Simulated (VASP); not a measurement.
# SnTe: structure and properties in VASP, part 3 of 4

Aim: relax SnTe, then compute properties on the relaxed cell. The start is a cell from a database of measured crystal structures.

VASP 6.6.1, plane waves and PAW; the level of theory is named at each step.

So far, gap on the k-mesh (eV): step 3 (full relaxation (PBE + D3(BJ))) 0.662; step 6 (total and projected DOS (PBE + D3(BJ))) 0.425. The relaxed cell has a = 6.302 Å (conventional setting).

The database entry behind the starting cell differs from later determinations by our own check (about 0.3 % short), so it need not match the best structure at ambient conditions.

## 7. Zone-centre phonons (PBE + D3(BJ))

Level of this step: PBE with D3(BJ); plane waves and PAW (Sn_d, Te) (VASP).

Zone-centre modes test whether the atoms sit at a minimum within this cell. IBRION = 6 takes the force constants from differences of forces between displaced cells, so the forces must be tight.

INCAR reads:

```
SYSTEM = SnTe
PREC = Accurate
ENCUT = 400
EDIFF = 1E-08
NELM = 100
ISMEAR = 0
SIGMA = 0.05
LREAL = .FALSE.
ALGO = Normal
GGA = PE
IVDW = 12
NBANDS = 16
LORBIT = 11
LWAVE = .FALSE.
LCHARG = .FALSE.
KPAR = 2
IBRION = 6
NFREE = 2
POTIM = 0.015
ISIF = 2
NSW = 1
```

POSCAR reads:

```
SnTe
1.0
    0.0000000000      3.1508500000      3.1508500000
    3.1508500000      0.0000000000      3.1508500000
    3.1508500000      3.1508500000      0.0000000000
Sn Te
1 1
Direct
    0.0000000000      0.0000000000      0.0000000000
    0.5000000000      0.5000000000      0.5000000000
```

KPOINTS reads:

```
Automatic mesh
0
Gamma
7 7 7
0 0 0
```

PAW data sets: Sn_d and Te (PBE family, release 64).

Run with:

```
$ mpirun -np 2 vasp_std
```

The program printed:

```text
[... set-up lines as in an earlier step ...]
 entering main loop
       N       E                     dE             d eps       ncg     rms          rms(c)
[... 11 cycles as in an earlier step ...]
DAV:  12    -0.754717635621E+01    0.10214E-06   -0.27039E-06   784   0.119E-02    0.163E-02
DAV:  13    -0.754717613846E+01    0.21775E-06   -0.12730E-07   872   0.237E-03    0.118E-02
DAV:  14    -0.754717585976E+01    0.27870E-06   -0.95127E-07   880   0.104E-02    0.625E-04
DAV:  15    -0.754717581191E+01    0.47850E-07   -0.72787E-08   720   0.133E-03    0.243E-03
DAV:  16    -0.754717583956E+01   -0.27654E-07   -0.12066E-09   384   0.307E-04    0.169E-03
DAV:  17    -0.754717591571E+01   -0.76147E-07   -0.11493E-09   376   0.184E-04    0.463E-04
DAV:  18    -0.754717591072E+01    0.49877E-08   -0.11648E-10   344   0.100E-04
   1 F= -.83490092E+01 E0= -.83490092E+01  d E =-.757681E-13
 Found     2 degrees of freedom:
 Finite differences POTIM= 0.01500 DOF=   2
 bond charge predicted
       N       E                     dE             d eps       ncg     rms          rms(c)
DAV:   1    -0.754465173812E+01    0.25242E-02   -0.10914E+00  1616   0.611E+00    0.168E-01
DAV:   2    -0.754713290753E+01   -0.24812E-02   -0.25047E-02  1720   0.126E+00    0.458E-02
DAV:   3    -0.754714987765E+01   -0.16970E-04   -0.16799E-04  1696   0.108E-01    0.376E-02
DAV:   4    -0.754715360848E+01   -0.37308E-05   -0.11299E-05  1880   0.322E-02    0.127E-02
DAV:   5    -0.754715413608E+01   -0.52760E-06   -0.50516E-07  1600   0.532E-03    0.135E-03
DAV:   6    -0.754715411559E+01    0.20492E-07   -0.19415E-08  1336   0.120E-03    0.881E-04
DAV:   7    -0.754715409760E+01    0.17988E-07   -0.65219E-09   896   0.775E-04    0.198E-04
DAV:   8    -0.754715409857E+01   -0.96907E-09   -0.10384E-09   728   0.299E-04
   2 F= -.83489883E+01 E0= -.83489883E+01  d E =-.708167E-13
[...]
3 F= -.83489882E+01 E0= -.83489882E+01  d E =-.708078E-13
[...]
4 F= -.83489857E+01 E0= -.83489857E+01  d E =-.708171E-13
 Finite differences progress:
  Degree of freedom:   2/  2
  Displacement:        1/  2
  Total:               3/  4
 bond charge predicted
       N       E                     dE             d eps       ncg     rms          rms(c)
DAV:   1    -0.754628665134E+01    0.86488E-03   -0.33416E-01  1304   0.206E+00    0.122E-01
DAV:   2    -0.754715496614E+01   -0.86831E-03   -0.89528E-03  1480   0.489E-01    0.457E-02
DAV:   3    -0.754714904024E+01    0.59259E-05   -0.14948E-04  1688   0.808E-02    0.297E-02
DAV:   4    -0.754715142966E+01   -0.23894E-05   -0.22727E-05  1584   0.273E-02    0.102E-02
DAV:   5    -0.754715152586E+01   -0.96197E-07   -0.28099E-06  1496   0.872E-03    0.997E-03
DAV:   6    -0.754715153412E+01   -0.82609E-08   -0.24853E-07  1768   0.274E-03    0.646E-03
DAV:   7    -0.754715152506E+01    0.90649E-08   -0.30339E-08  1488   0.106E-03
   5 F= -.83489857E+01 E0= -.83489857E+01  d E =-.708504E-13
 Finite differences progress:
  Degree of freedom:   2/  2
  Displacement:        2/  2
  Total:               4/  4
```

It took 22 s on 2 MPI ranks of Intel Xeon 6975P-C (Granite Rapids), shared host; peak memory 0.39 GiB; 40 s of CPU time.

From OUTCAR (step 7):

```text
   NELECT =      20.0000    total number of electrons

 Edisp (eV)   -0.80183

 E-fermi :   6.9529

 k-point     1 :       0.0000    0.0000    0.0000
  band No.  band energies     occupation
    ...
      6      -5.8511      2.00000
      7       2.2784      2.00000
      8       4.8087      2.00000
      9       4.8094      2.00000
     10       4.8094      2.00000
     11      10.3054      0.00000
     12      10.3054      0.00000
     13      10.3076      0.00000
     14      11.7062      0.00000
     15      11.7078      0.00000
    ...

 Edisp (eV)   -0.80183

  Total       0.02632     0.02382     0.02382    -0.00000     0.00000     0.00000
  in kB       0.67409     0.60997     0.60997    -0.00000     0.00000     0.00000
  external pressure =        0.63 kB  Pullay stress =        0.00 kB

 POSITION                                       TOTAL-FORCE (eV/Angst)
 -----------------------------------------------------------------------------------
      0.00000      0.00000      0.00000        -0.003190      0.000000      0.000000
      3.13585      3.15085      3.15085         0.003190      0.000000      0.000000
 -----------------------------------------------------------------------------------
    total drift:                               -0.000001     -0.000000     -0.000000

  FREE ENERGIE OF THE ION-ELECTRON SYSTEM (eV)
  ---------------------------------------------------
  free  energy   TOTEN  =        -8.3489856770 eV

  energy  without entropy=       -8.3489856770  energy(sigma->0) =       -8.34898568

 Eigenvectors and eigenvalues of the dynamical matrix
 ----------------------------------------------------

   1 f  =    0.904259 THz     5.681630 2PiTHz   30.162849 cm-1     3.739715 meV
             X         Y         Z           dx          dy          dz
      0.000000  0.000000  0.000000     0.000000    0.710450    0.000000
      3.150850  3.150850  3.150850     0.000000   -0.703748    0.000000

   2 f  =    0.904259 THz     5.681630 2PiTHz   30.162849 cm-1     3.739715 meV
             X         Y         Z           dx          dy          dz
      0.000000  0.000000  0.000000     0.710450    0.000000    0.000000
      3.150850  3.150850  3.150850    -0.703748    0.000000    0.000000

   3 f  =    0.904259 THz     5.681630 2PiTHz   30.162849 cm-1     3.739715 meV
             X         Y         Z           dx          dy          dz
      0.000000  0.000000  0.000000     0.000000    0.000000    0.710450
      3.150850  3.150850  3.150850     0.000000    0.000000   -0.703748

   4 f/i=    0.012037 THz     0.075633 2PiTHz    0.401522 cm-1     0.049782 meV
             X         Y         Z           dx          dy          dz
      0.000000  0.000000  0.000000    -0.703748    0.000000    0.000000
      3.150850  3.150850  3.150850    -0.710450    0.000000    0.000000

   5 f/i=    0.012037 THz     0.075633 2PiTHz    0.401522 cm-1     0.049782 meV
             X         Y         Z           dx          dy          dz
      0.000000  0.000000  0.000000     0.000000   -0.703748    0.000000
      3.150850  3.150850  3.150850     0.000000   -0.710450    0.000000

   6 f/i=    0.012037 THz     0.075633 2PiTHz    0.401522 cm-1     0.049782 meV
             X         Y         Z           dx          dy          dz
      0.000000  0.000000  0.000000     0.000000    0.000000   -0.703748
      3.150850  3.150850  3.150850     0.000000    0.000000   -0.710450

 ELASTIC MODULI CONTR FROM IONIC RELAXATION (kBar)
 Direction    XX          YY          ZZ          XY          YZ          ZX
 --------------------------------------------------------------------------------
 XX           0.0000      0.0000      0.0000      0.0000      0.0000      0.0000
 YY           0.0000      0.0000      0.0000      0.0000      0.0000      0.0000
 ZZ           0.0000      0.0000      0.0000      0.0000      0.0000      0.0000
 XY           0.0000      0.0000      0.0000      0.0000      0.0000      0.0000
 YZ           0.0000      0.0000      0.0000      0.0000      0.0000      0.0000
 ZX           0.0000      0.0000      0.0000      0.0000      0.0000      0.0000
 --------------------------------------------------------------------------------

[... 9 parts as in an earlier step ...]

[... 8 further parts left out ...]
```

The last energy, forces, stress and levels in OUTCAR belong to the last displaced cell, not to the cell of POSCAR.

Numbers from this step:

```yaml
bands: 16
irreducible_k_points: 20
pressure_of_the_cell: 0.06062 GPa
largest_force_of_the_cell: 0 eV/Å
```

Transverse limit, no LO-TO splitting. Modes at Γ, with each element's share of the kinetic energy:

```
mode  frequency (cm⁻¹)  symmetry  Sn %  Te %
   1              -0.4  acoustic    50    50
   2              -0.4  acoustic    50    50
   3              -0.4  acoustic    50    50
   4              30.2       T1u    50    50
   5              30.2       T1u    50    50
   6              30.2       T1u    50    50
```

Displacements in mode 4 (30.2 cm⁻¹), the largest set to 1:
```
Sn1  0.00  0.00  1.00
Te2  0.00  0.00 -0.96
```

The three acoustic modes lie within 0.4 cm⁻¹ of zero, and all others are real. By the characters of their eigenvectors the optical modes sort into (cm⁻¹) infrared active: T1u 30.

## 8. Core levels (PBE + D3(BJ))

ICORELEVEL = 1 prints the core eigenvalues in the potential of the ground state.

INCAR, as its differences from that of step 7:

```diff
@@ -3,3 +3,3 @@
 ENCUT = 400
-EDIFF = 1E-08
+EDIFF = 1E-06
 NELM = 100
@@ -16,6 +16,2 @@
 KPAR = 2
-IBRION = 6
-NFREE = 2
-POTIM = 0.015
-ISIF = 2
-NSW = 1
+ICORELEVEL = 1
```

POSCAR is that of step 7.

KPOINTS is that of step 7.

Run with:

```
$ mpirun -np 2 vasp_std
```

The program printed:

```text
[... set-up lines as in an earlier step ...]
 entering main loop
       N       E                     dE             d eps       ncg     rms          rms(c)
[... 12 cycles as in an earlier step ...]
   1 F= -.83490097E+01 E0= -.83490097E+01  d E =-.705433E-13
```

Run time: 4 s. Hardware: 2 MPI ranks; peak memory 0.33 GiB; 6.8 s of CPU time.

Parts of OUTCAR (step 8):

```text
   NELECT =      20.0000    total number of electrons

 the core state eigenenergies are
   1-  1s -28996.3527  2s  -4367.8279  2p  -3919.4516  3s   -834.0517  3p   -687.5996
       3d   -462.3122  4s   -122.9667  4p    -78.7475
   2-  1s -31609.4310  2s  -4836.9987  2p  -4340.3963  3s   -953.2063  3p   -791.8643
       3d   -548.1149  4s   -152.6999  4p   -102.7377  4d    -30.0568

 E-fermi :   6.9535

 Edisp (eV)   -0.80183

[... 19 parts as in an earlier step ...]

[... 2 further parts left out ...]
```

These are scalar-relativistic Kohn-Sham levels of the ground state, with no core hole, so they are not binding energies.

Numbers from this step:

```yaml
free_energy_toten: -8.349 eV
fermi_energy: 6.954 eV
pressure: 0.01256 GPa
valence_top_at_k: 0.4286, 0, 0
conduction_bottom_at_k: 0.4286, 0, 0
least_direct_gap_at_k: 0.4286, 0, 0
gap_on_the_k_mesh: 0.6617 eV
least_direct_gap_on_the_k_mesh: 0.6617 eV
```

Kohn-Sham core levels. Core levels, by row:

```
atom  shell  level below the valence-band top (eV)
 Sn1     1s                                  29003
 Sn1     2s                                   4375
 Sn1     2p                                   3926
 Sn1     3s                                  840.8
 Sn1     3p                                  694.3
 Sn1     3d                                    469
 Sn1     4s                                  129.7
 Sn1     4p                                  85.46
 Te2     1s                                  31616
 Te2     2s                                   4844
 Te2     2p                                   4347
 Te2     3s                                  959.9
 Te2     3p                                  798.6
 Te2     3d                                  554.8
 Te2     4s                                  159.4
 Te2     4p                                  109.5
 Te2     4d                                  36.77
```

## Correction: core levels counted from a mesh that misses the valence top

The core levels of the core-level run in step 8 are counted from the highest filled level on its 7×7×7 mesh. That is the valence-band top only if the mesh holds the point where the top lies. Such points often lie at halves or thirds of the zone, which this mesh doesn't all hold.

Below, "first run" is the core-level run in step 8. The reruns take meshes that are multiples of six, which hold both.

The rerun's KPOINTS:

```
Automatic mesh
0
Gamma
18 18 18
0 0 0
```

Started by `mpirun -np 2 vasp_std`, the last run ends with:

```text
DAV:  10    -0.754297076821E+01   -0.26731E-05   -0.92301E-05  7992   0.840E-02    0.156E-02
DAV:  11    -0.754297693882E+01   -0.61706E-05   -0.36787E-05  7888   0.487E-02    0.236E-02
DAV:  12    -0.754297669471E+01    0.24411E-06   -0.20277E-06  7480   0.968E-03
   1 F= -.83448100E+01 E0= -.83448022E+01  d E =-.156257E-04
```

The runs side by side:

| run | k mesh | gap on the mesh (eV) | depth of the 4d level of Te2 (eV) | depth of the 4p level of Sn1 (eV) | wall time |
| --- | --- | --- | --- | --- | --- |
| first run | 7×7×7 | 0.662 | 36.77 | 85.46 | 4 s on 2 ranks |
| the same again | 7×7×7 | 0.662 | 36.77 | 85.46 | 10 s on 2 ranks |
| test | 12×12×12 | 0.096 | 37.02 | 85.72 | 16 s on 2 ranks |
| rerun | 18×18×18 | 0.096 | 37.02 | 85.71 | 64 s on 2 ranks |

The last two rows agree within 0.01 eV, so the tabulated values have converged to about that. The first run was on 2 MPI ranks of Intel Xeon 6975P-C (Granite Rapids), shared host. The later ones used another build of VASP 6.6.1, on AMD EPYC (Zen 3) in virtual machines on shared hosts.

The depth of the 4d level of Te2 goes from 36.77 to 37.02 eV and the depth of the 4p level of Sn1 goes from 85.46 to 85.71 eV. The depths tabulated above are all too small by about 0.25 eV, since they share the same zero, while their spacings hardly change.

[end of part 3 of 4]

[Lines on the potential files, build, host, timing and source positions are cut from VASP's logs without a mark.]

[Logs are printed without paths, hosts, clocks, repeated set-up lines and the standing remarks that a program may print on its own settings, such as how far it seeks lower states.]

[Hosts, paths, dates, database ids (printed as entryN), source tags and the programs' standing remarks are cut or masked in the printed files.]

[A measured line is paired with the nearest computed mode of its activity, which favours agreement.]

[In band tables of VASP the shares of atoms and orbitals are scaled to a sum of 1 inside the atoms' spheres.]
